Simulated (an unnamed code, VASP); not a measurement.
# GaN in two plane-wave programs, part 2 of 2

Wanted: the spread between two codes on one cell, functional and k mesh. The cell is taken from a series of runs on this material, whose earlier steps may have relaxed, scaled, displaced or heated it; both programs get it as it stands.

VASP 6.6.1 and the unnamed code.

So far: Starting point; VASP: G0W0 gap, PBE, DFT+U.

### Step 3. The unnamed code: G0W0 gap, PBE, DFT+U

Level of this step: the unnamed code beside VASP: G0W0 on Kohn-Sham DFT, plane waves, PBE, DFT+U (unnamed code).

The unnamed code runs on its PAW soft_1 files.

The same cell, functional and mesh now go to the unnamed code, which takes its cutoff from its data sets.

Contents of input.yaml:

```yaml
crystal:
  lattice:
    - [3.19, 0.0, 0.0]
    - [-1.595, 2.7626210381, 0.0]
    - [0.0, 0.0, 5.189]
  atoms:
    - { symbol: Ga, position: [0.6666666667, 0.3333333333, 0.0] }
    - { symbol: Ga, position: [0.3333333333, 0.6666666667, 0.5] }
    - { symbol: "N", position: [0.6666666667, 0.3333333333, 0.375] }
    - { symbol: "N", position: [0.3333333333, 0.6666666667, 0.875] }
kpoints:
  mp_grid: { grid: [9, 9, 4] }
hamiltonian:
  xc: pbe
  hubbard:
    projectors: ortho-atomic
    sites: [{ species: Ga, l: d, u_eff: 5.0 }]
  pseudopotentials: { kind: paw, paw: { folder: soft_1 } }
scf:
  occupations: { method: fixed }
gw:
  n_empty_bands: 190
  ecut_chi: 150.0
  qp_bands: [v2, c2]
  qp_kpoints: band_edges
  screening: { model: contour_deformation }
```

Started as:

```sh
> dft run input.yaml --threads 4 --pin off --max-ram 138240MiB --backend cuda --events-out ev --progress --plain --runs-dir out --devices 1 --max-vram 26GiB
```

Numbers of over 12 decimals in the logs are rounded to 6 here.

Log:

```text
GPUs: using 1 of 1 available (devices: 1).
Engine: dft, x86_64-unknown-linux-gnu
Pseudopotentials: kind: paw
Pseudopotential: Ga, paw, valence charge 13, recommended cutoff 420 eV (normal), soft_1/Ga.paw
Pseudopotential: N, paw, valence charge 5, recommended cutoff 420 eV (normal), soft_1/N.paw
Functional definition: PBE
  parameter kappa = 0.804
  parameter beta = 0.066725
  exchange = pbe_x(kappa = kappa, mu = beta*pi^2/3)
  correlation = pbe_c(beta = beta)
device memory: the entry about to start is reckoned to put 1.0 GiB on a device that reports 69.2 GiB free (of which the cap on the GPU budget leaves the run 26.0 GiB)
GPU FFT provider: cuFFT
GPU libraries: cuBLAS 13.8.2, cuFFT 12.4.0, cuSOLVER 12.3.4
Crystal: 4 atoms, lattice volume = 45.729 Å³
Basis set: ecut = 420 eV, 917 PW (Γ)
Bands: 22, of which v1, the nominal top of the filled ones, is band 18 counted from 1 (17 counted from 0)
Symmetry: 12 space group operations
Space group: P63mc (ITA 186), of the structure as read, at distance tolerance 3.6e-5 Å
k-points: 36 of 324 (time reversal used)
Non-local potential: Ga, projectors of the file, l = 0: 2, l = 1: 2, l = 2: 3, l = 3: 1
Non-local potential: N, projectors of the file, l = 0: 2, l = 1: 2, l = 2: 1
PAW form: soft (Blöchl's): semilocal exchange-correlation on the pseudo side does not see the compensation charge
PAW one-centre angular grid: Ga, 590 points (default); XC on 64 Gauss nodes
PAW one-centre angular grid: N, 110 points (default); XC on 64 Gauss nodes
Initial density: superposition of atomic densities (chi_scale 0.1, normalization cell, long waves of neutral atoms under a Hubbard term (reshape's long-wave potential 0.00 eV rms, cloud 1.93 Å wide))
Initial wavefunctions: pseudopotential atomic-orbital guess
GPU buffer pool allocated for 20736 grid points (all kernels)
GPU transforms: local potential and band sums: pruned to the plane-wave sphere, on 24×24×36
Functional: x = pbe(κ = 0.804, μ = 0.219515), c = pbe(β = 0.066725)
SCF iter   1: F=—  HF=-8337.154669 eV  |F-HF|=—  |Δ(HF+E_count)|=         —  Δρ=1.14e-1  dr2=5.13e0  ethr=3.10e-3  ⟨swp⟩=4.0  Hψ=2836  notcnv=0  defer=11
preconditioner: auto → Resta (q_TF=auto, 2.622 Å⁻¹)  ε∞=4.3  [insulator: Δε(μ)=2.770 eV  Ē_g=18.239 eV  n_scr=22 (ndim 8)  ℏωp=32.9 eV  f_vac=0.000  ε∞_Penn≈4.3]
SCF iter   2: F=—  HF=-8335.857108 eV  |F-HF|=—  |Δ(HF+E_count)|=    1.30e0  Δρ=4.70e-2  dr2=5.24e-1  ethr=3.10e-3  ⟨swp⟩=2.0  Hψ=1476  notcnv=0  defer=24
SCF iter   3: F=—  HF=-8335.774721 eV  |F-HF|=—  |Δ(HF+E_count)|=   8.24e-2  Δρ=1.87e-2  dr2=1.13e-1  ethr=1.46e-3  ⟨swp⟩=2.0  Hψ=1011  notcnv=0  defer=69
SCF iter   4: F=—  HF=-8335.759606 eV  |F-HF|=—  |Δ(HF+E_count)|=   1.51e-2  Δρ=2.96e-3  dr2=4.90e-3  ethr=3.13e-4  ⟨swp⟩=3.0  Hψ=1514  notcnv=0  defer=70
SCF iter   5: F=—  HF=-8335.759290 eV  |F-HF|=—  |Δ(HF+E_count)|=   3.16e-4  Δρ=2.57e-3  dr2=1.80e-3  ethr=1.36e-5  ⟨swp⟩=2.0  Hψ=1515  notcnv=0  defer=70
SCF iter   6: F=—  HF=-8335.760413 eV  |F-HF|=—  |Δ(HF+E_count)|=   1.12e-3  Δρ=7.83e-4  dr2=2.24e-4  ethr=4.99e-6  ⟨swp⟩=3.0  Hψ=1514  notcnv=0  defer=70
SCF iter   7: F=—  HF=-8335.760606 eV  |F-HF|=—  |Δ(HF+E_count)|=   1.93e-4  Δρ=1.54e-4  dr2=1.19e-5  ethr=6.21e-7  ⟨swp⟩=2.0  Hψ=1506  notcnv=0  defer=62
SCF iter   8: F=—  HF=-8335.760619 eV  |F-HF|=—  |Δ(HF+E_count)|=   1.28e-5  Δρ=2.06e-5  dr2=1.61e-7  ethr=3.32e-8  ⟨swp⟩=2.0  Hψ=1440  notcnv=0
SCF iter   9: F=-8335.760619 eV  HF=-8335.760619 eV  |F-HF|=2.20e-9  |Δ(HF+E_count)|=   2.74e-7  Δρ=2.20e-6  dr2=2.31e-9  ethr=2.78e-10  ⟨swp⟩=4.7  Hψ=2836  notcnv=0
SCF 1 converged in 9 iterations: F = -8335.760619 eV  dr2 = 2.31e-9
  greatest PAW one-centre occupation: 0.996 electrons in one spin orbital (limit 2), on the Ga atom at site 1 (counted from 0), in its partial waves of l = 2
device memory: the entry about to start is reckoned to put 1.2 GiB (of the 1.3 GiB reckoned in all, the device holds 0.1 GiB already) on a device that reports 68.3 GiB free (of which the cap on the GPU budget leaves the run 25.9 GiB)
NSCF: frozen V_eff on 36 k-points, pencils in batches of 32, up to order 88
the band table was solved once the SCF had ended and its energy, with any forces and stress, was formed, with the checks that follow a solve (2591 applications of the Hamiltonian). They found nothing against the state; the energy, forces and stress were not computed again (output.eigenvalues in the input reference)
device memory: the entry about to start is reckoned to put 4.9 GiB on a device that reports 68.2 GiB free (of which the cap on the GPU budget leaves the run 26.0 GiB)
NSCF: frozen V_eff on 36 k-points
G₀W₀ screening: q 1/36
[... further progress lines ...]
device memory: the entry about to start is reckoned to put 0.3 GiB on a device that reports 68.0 GiB free (of which the cap on the GPU budget leaves the run 26.0 GiB)
NSCF: frozen V_eff on 1 k-points
[...]
--- Band table (eV; the first three rows and the last of 36) ---
  k-point 0: bands = [... 14 lower, 8.6011, 9.5699, 9.6328, 9.6328, 11.5743, 13.9262, 18.8643, 19.5696]
  k-point 1: bands = [... 14 lower, 8.7453, 8.7453, 9.4749, 9.4749, 12.7682, 14.0312, 18.4770, 19.2456]
  k-point 2: bands = [... 14 lower, 9.1032, 9.1032, 9.1032, 9.1032, 13.9100, 13.9100, 18.1620, 18.1620]
  k-point 35: bands = [... 14 lower, 5.4861, 5.4861, 8.1651, 8.1651, 16.0972, 16.0972, 16.9695, 16.9695]
Occupation matrices written to <dir>
--- G₀W₀: contour deformation, 7 samples at zero and on the imaginary axis and 2 off it, 324 q-points, 190 empty bands' worth ---
  eigenvalues of the whole cell's RPA ε∞ on this k-mesh (on a slab, of 1 + 4πα/V) = 5.5537, 5.5537, 5.7489; static W/v taken at q = 0 is 0.177452
  bands read: the sum over 208 bands ends inside a degenerate multiplet in 1 slot, whose members it reads at an even weight; the widest, k=0: bands 208 to 209 (counted from 1) at 1/2 each
  gw.qp_kpoints: band_edges: 20 of 36 stored k-points solved, in 1 pass; an edge of the gap read off the rows below is read off those points alone
    valence top: of the k-points left out ik 7 came nearest to being solved in a further pass, in band 18 (counted from 1, as in the quasiparticle table): it holds the edge there only if its correction is more favourable than any solved in that band by at least 0.628 eV; those differ by 0.303 eV
    conduction bottom: of the k-points left out ik 16 came nearest to being solved in a further pass, in band 19 (counted from 1, as in the quasiparticle table): it holds the edge there only if its correction is more favourable than any solved in that band by at least 2.037 eV; those differ by 0.619 eV
    ik  band        ε_KS         Σx   Σc(E_QP)       V_xc       Z   E_QP_lin       E_QP  E_QP is
     0    17      9.6328   -23.3874     2.8672   -19.9303  0.7726     9.0391     9.0430  root
     0    18      9.6328   -23.3874     2.8672   -19.9303  0.7726     9.0391     9.0430  root
     0    19     11.5743   -11.6196    -3.6137   -15.7599  0.8085    12.1029    12.1009  root
     0    20     13.9262   -10.1855    -4.4171   -15.2541  0.8147    14.5820    14.5777  root
     1    17      9.4749   -23.2836     2.9295   -19.7407  0.7722     8.8572     8.8615  root
     1    18      9.4749   -23.2836     2.9295   -19.7407  0.7722     8.8572     8.8615  root
     1    19     12.7682   -12.2248    -3.6552   -16.4644  0.7990    13.3555    13.3526  root
     1    20     14.0312   -10.1821    -4.4419   -15.2871  0.8115    14.6987    14.6943  root
     2    17      9.1032   -22.9865     3.0313   -19.2951  0.7712     8.4378     8.4432  root
     2    18      9.1032   -22.9865     3.0313   -19.2951  0.7712     8.4378     8.4432  root
     2    19     13.9100   -10.8979    -4.3056   -15.8824  0.8005    14.5938    14.5889  root
     2    20     13.9100   -10.8979    -4.3056   -15.8824  0.8005    14.5938    14.5889  root
     3    17      9.4483   -23.1854     2.9129   -19.6592  0.7721     8.8307     8.8351  root
     3    18      9.5273   -23.3075     2.9101   -19.7922  0.7722     8.9179     8.9221  root
     3    19     12.4628   -12.3363    -3.5316   -16.4244  0.8002    13.0218    13.0193  root
     3    20     14.6380   -10.5055    -4.5260   -15.7496  0.8069    15.3618    15.3561  root
     4    17      9.1182   -22.9292     2.9982   -19.2717  0.7714     8.4536     8.4590  root
     4    18      9.3427   -23.1620     2.9669   -19.5642  0.7718     8.7071     8.7118  root
     4    19     13.2824   -12.0326    -3.8414   -16.5010  0.7957    13.9131    13.9094  root
     4    20     14.7169   -10.4858    -4.5655   -15.7795  0.8034    15.4512    15.4452  root
     5    17      8.9163   -22.8026     3.0706   -19.0495  0.7706     8.2280     8.2339  root
     5    18      8.9163   -22.8026     3.0706   -19.0495  0.7706     8.2280     8.2339  root
     5    19     14.4437   -11.0396    -4.4322   -16.1947  0.7936    15.1727    15.1665  root
     5    20     14.4437   -11.0396    -4.4322   -16.1947  0.7936    15.1727    15.1665  root
[...]
33    17      6.6530   -21.1240     3.5574   -16.6806  0.7570     5.7521     5.7671  root
    33    18      6.9610   -21.4005     3.5414   -16.9663  0.7597     6.0537     6.0683  root
    33    19     14.8033    -7.3237    -4.1882   -11.7369  0.8246    15.0287    15.0282  root
    33    20     17.4675   -11.2752    -5.5552   -17.9032  0.7682    18.5628    18.5403  root
    35    17      8.1651   -22.0657     3.2301   -18.0893  0.7669     7.4111     7.4188  root
    35    18      8.1651   -22.0657     3.2301   -18.0893  0.7669     7.4111     7.4188  root
    35    19     16.0972    -9.4722    -4.7975   -14.9211  0.8082    16.7541    16.7487  root
    35    20     16.0972    -9.4722    -4.7975   -14.9211  0.8082    16.7541    16.7487  root
```

Run time: 34 s. Hardware: 1 × NVIDIA H100 80GB HBM3 (shared by up to 3 runs) with 4 threads of AMD EPYC 7R13 (Zen 3), shared host; peak memory 1.5 GiB.

The column dr2 measures how far the density is from self-consistency, as an energy; F and HF (Harris–Foulkes) agree once it is small.

### Step 4. Differences

Known differences besides the potentials themselves: U acts on the PAW sphere in VASP and on atomic orbitals in the unnamed code, so only states and trends compare; fixed occupations in the unnamed code, narrow Gaussian smearing in VASP; the cutoff is 420 eV in the unnamed code and 450 eV in VASP; the unnamed code integrates over frequency by contour deformation, VASP on a grid of NOMEGA points; the unnamed code's G0W0 levels solve the quasiparticle equation, VASP's are linearised. Total energies have different zeros and are not compared.

Both answers:

| quantity | unnamed code | VASP | difference |
| --- | --- | --- | --- |
| G0W0 gap on the mesh (eV) | 3.06 | 3.18 | -0.12 |
| Kohn-Sham gap under it (eV) | 1.94 | 2.26 | -0.32 |

### Step 5. Summary of results

| Item | Value |
| --- | --- |
| difference in G0W0 gap on the mesh (G0W0 gap, PBE, DFT+U) | -0.12 eV |

**Reading.** The difference in G0W0 gap on the mesh is -0.12 eV (G0W0 gap, PBE, DFT+U). How closely two codes agree says nothing of how well the functional describes the real material.

[Lines on the potential files, build, host, timing and source positions are cut from VASP's logs without a mark.]

[Logs are printed without paths, hosts, clocks, repeated set-up lines and the standing remarks that a program may print on its own settings, such as how far it seeks lower states.]

[Hosts, paths, dates, database ids (printed as entryN), source tags and the programs' standing remarks are cut or masked in the printed files.]
